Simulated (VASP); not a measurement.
# NaI (Fm-3m) in VASP: further runs, part 2 of 2

VASP 6.6.1. Earlier steps stand in the parts before.

### Step 4. Phonons, r2SCAN (34.31 Å³/atom)

This run uses another cell than the first one, of 34.31 Å³/atom.

INCAR

```
PREC = Accurate ; ENCUT = 520
EDIFF = 1E-8 ; ISMEAR = 0
SIGMA = 0.01 ; LREAL = F
LASPH = T ; NELM = 80
ALGO = Normal ; ISIF = 2
LWAVE = F ; LCHARG = F
METAGGA = R2SCAN ; LMIXTAU = T
NBANDS = 14 ; IBRION = 6
NFREE = 2 ; POTIM = 0.015
NSW = 1
```

KPOINTS

```
Automatic mesh
0
Gamma
  6 6 6
```

POSCAR

```
NaI
1.0
    0.0000000000      3.2494396280      3.2494396280
    3.2494396280      0.0000000000      3.2494396280
    3.2494396280      3.2494396280      0.0000000000
Na I
1 1
Direct
    0.0000000000      0.0000000000      0.0000000000
    0.5000000000      0.5000000000      0.5000000000
```

Potentials or basis: VASP PAW PBE potentials, release 64 (Na_pv, I).

The run is started by

```sh
> cat potpaw_PBE.64/Na_pv/POTCAR potpaw_PBE.64/I/POTCAR > POTCAR
> mpirun -np 1 vasp_std > vasp.out
```

OUTCAR:

```text
PREC = Accurate
   ENCUT = 520
   EDIFF = 1E-8
   ISMEAR = 0
   LREAL = F
   LASPH = T
   NELM = 80
   ISIF = 2
   METAGGA = R2SCAN
   IBRION = 6
   NFREE = 2
   POTIM = 0.015
   NSW = 1

 ion  position               nearest neighbor table
   1  0.000  0.000  0.000-
   2  0.500  0.500  0.500-

  LATTYP: Found a face centered cubic cell.
 ALAT       =     6.4988792560

  Lattice vectors:

 A1 = (   0.0000000000,   3.2494396280,   3.2494396280)
 A2 = (   3.2494396280,   0.0000000000,   3.2494396280)
 A3 = (   3.2494396280,   3.2494396280,   0.0000000000)

Analysis of symmetry for initial positions (statically):
=====================================================================
 Subroutine PRICEL returns:
 Original cell was already a primitive cell.

 Routine SETGRP: Setting up the symmetry group for a
 face centered cubic supercell.

 Subroutine GETGRP returns: Found 48 space group operations
 (whereof 48 operations were pure point group operations)
 out of a pool of 48 trial point group operations.

The static configuration has the point symmetry O_h .

Analysis of symmetry for dynamics (positions and initial velocities):
=====================================================================
 Subroutine PRICEL returns:
 Original cell was already a primitive cell.

 Routine SETGRP: Setting up the symmetry group for a
 face centered cubic supercell.

 Subroutine GETGRP returns: Found 48 space group operations
 (whereof 48 operations were pure point group operations)
 out of a pool of 48 trial point group operations.

The dynamic configuration has the point symmetry O_h .

 Subroutine INISYM returns: Found 48 space group operations
[... 305 lines left out ...]
      5       0.3966      2.00000
      6       0.3967      2.00000
      7       0.3967      2.00000
      8       4.7989      0.00000
      9       8.8713      0.00000
     10       8.8713      0.00000
     11       8.8714      0.00000
     12      10.7041      0.00000
     13      10.7043      0.00000
     14      11.4980      0.00000
[... 377 lines left out ...]
      1     -22.8700      2.00000
      2     -22.8696      2.00000
      3     -22.8680      2.00000
      4     -10.5293      2.00000
      5      -1.1365      2.00000
      6      -1.0401      2.00000
      7      -0.1097      2.00000
      8       6.6246      0.00000
      9       8.1638      0.00000
     10       9.1702      0.00000
     11       9.7802      0.00000
     12      11.1361      0.00000
     13      11.8114      0.00000
     14      15.2266      0.00000

 [... further k-points ...]

------------------------ aborting loop because EDIFF is reached ----------------------------------------

  FORCE on cell =-STRESS in cart. coord.  units (eV):
  Direction    XX          YY          ZZ          XY          YZ          ZX
  --------------------------------------------------------------------------------------
  -------------------------------------------------------------------------------------
  Total       -0.1567683     -0.1586439     -0.1586439     -0.0000000      0.0000000      0.0000000
  in kB       -3.6602733     -3.7040644     -3.7040644     -0.0000000      0.0000000      0.0000000
  external PRESSURE =      -3.6894674 kB  Pullay stress =       0.0000000 kB
[... 17 lines left out ...]
  FREE ENERGIE OF THE ION-ELECTRON SYSTEM (eV)
  ---------------------------------------------------
  free  energy   TOTEN  =       -31.0838505586 eV

  energy  without entropy=      -31.0838505586  energy(sigma->0) =      -31.08385056

 INTERNAL STRAIN TENSORS FROM DISPLACED ATOMS
 ============================================

 INTERNAL STRAIN TENSOR FOR ION    1 for displacements in x,y,z  (eV/Angst):
          X           Y           Z          XY          YZ          ZX
  --------------------------------------------------------------------------------
  x     0.00000     0.00000     0.00000     0.00000     0.00000     0.00000
  y     0.00000     0.00000     0.00000     0.00000     0.00000     0.00000
  z     0.00000     0.00000     0.00000     0.00000     0.00000     0.00000

 INTERNAL STRAIN TENSOR FOR ION    2 for displacements in x,y,z  (eV/Angst):
          X           Y           Z          XY          YZ          ZX
  --------------------------------------------------------------------------------
  x     0.00000     0.00000     0.00000     0.00000     0.00000     0.00000
  y     0.00000     0.00000     0.00000     0.00000     0.00000     0.00000
  z     0.00000     0.00000     0.00000     0.00000     0.00000     0.00000

 Eigenvectors and eigenvalues of the dynamical matrix
 ----------------------------------------------------

   1 f  =    2.752225 THz    17.292743 2PiTHz   91.804360 cm-1    11.382285 meV
             X         Y         Z           dx          dy          dz
      0.000000  0.000000  0.000000     0.000000    0.876133    0.000000
      3.249440  3.249440  3.249440     0.000000   -0.482069    0.000000
[... 21 lines left out ...]
   6 f/i=    0.277843 THz     1.745738 2PiTHz    9.267837 cm-1     1.149065 meV
             X         Y         Z           dx          dy          dz
      0.000000  0.000000  0.000000     0.000000    0.000000   -0.482069
      3.249440  3.249440  3.249440     0.000000    0.000000   -0.876133

 ELASTIC MODULI CONTR FROM IONIC RELAXATION (kBar)
 Direction    XX          YY          ZZ          XY          YZ          ZX
 --------------------------------------------------------------------------------
 XX           0.0000      0.0000      0.0000      0.0000      0.0000      0.0000
 YY           0.0000      0.0000      0.0000      0.0000      0.0000      0.0000
 ZZ           0.0000      0.0000      0.0000      0.0000      0.0000      0.0000
 XY           0.0000      0.0000      0.0000      0.0000      0.0000      0.0000
 YZ           0.0000      0.0000      0.0000      0.0000      0.0000      0.0000
 ZX           0.0000      0.0000      0.0000      0.0000      0.0000      0.0000
 --------------------------------------------------------------------------------
```

OSZICAR:

```text
N       E                     dE             d eps       ncg     rms          rms(c)
DAV:   1     0.573692222890E+02    0.57369E+02   -0.69820E+03   448   0.912E+02
[... 79 lines left out ...]
DAV:   6    -0.310838026658E+02    0.22254E-04   -0.39048E-06  1038   0.153E-02    0.272E-02
DAV:   7    -0.310838504326E+02   -0.47767E-04   -0.40772E-05   840   0.579E-02    0.355E-03
DAV:   8    -0.310838505442E+02   -0.11158E-06   -0.71164E-07  1098   0.599E-03    0.140E-03
DAV:   9    -0.310838506156E+02   -0.71441E-07   -0.72607E-08  1038   0.211E-03    0.880E-04
DAV:  10    -0.310838504222E+02    0.19337E-06   -0.10127E-07   930   0.315E-03    0.230E-03
DAV:  11    -0.310838505643E+02   -0.14208E-06   -0.18405E-08   912   0.129E-03    0.202E-03
DAV:  12    -0.310838505586E+02    0.57480E-08   -0.28398E-09   872   0.485E-04
   5 F= -.31083851E+02 E0= -.31083851E+02  d E =-.156732-117
```

Wall time 17 min (1 thread of Oxide Virtual Turin-like, shared host); peak memory 0.21 GiB.

What came out:

```yaml
Highest_phonon_frequency_at_Γ_LO-TO_splitting_left_out: 92 cm⁻¹
```

Phonon frequencies in cm⁻¹ (negative: imaginary):
```
              q point        frequencies
(0.000, 0.000, 0.000)  -9 -9 -9 92 92 92
```

Caveat: the PAW data sets were made with another functional, which shifts forces and pressure a little; spin-orbit coupling is left out, which moves the levels of the heavy elements.

Refining the calculation:

A setting needs another look in one of the VASP runs behind these results (NaI, r2SCAN, 6×6×6 mesh). r²SCAN is sensitive to the real-space grid, which ENCUT sets, and second derivatives magnify grid errors. So frequencies from ENCUT = 520 eV have to be checked at higher ones.

So the calculation was run again with this line in the INCAR, all else as before:

```
ENCUT = 900
```

A third run, with ENCUT = 1200, tests whether that is enough.

|  | first run | second run | third run |
| --- | --- | --- | --- |
| lowest mode of the calculated cell (cm⁻¹) | -9 | -10 | -3 |
| highest mode of the calculated cell (cm⁻¹) | 92 | 90 | 119 |

A negative frequency stands for an imaginary one. From the first run to the second the highest mode falls by 2 cm⁻¹ (2.2 %), and in the third it rises by 29 cm⁻¹. So a higher cutoff alone hasn't settled the frequencies, and the later runs aren't shown to be better than the first.

All runs used VASP 6.6.1, the later ones in a build with local bug fixes that don't change this comparison. The second took 13 min on one core of an Intel Xeon 6975P-C, on a shared host.
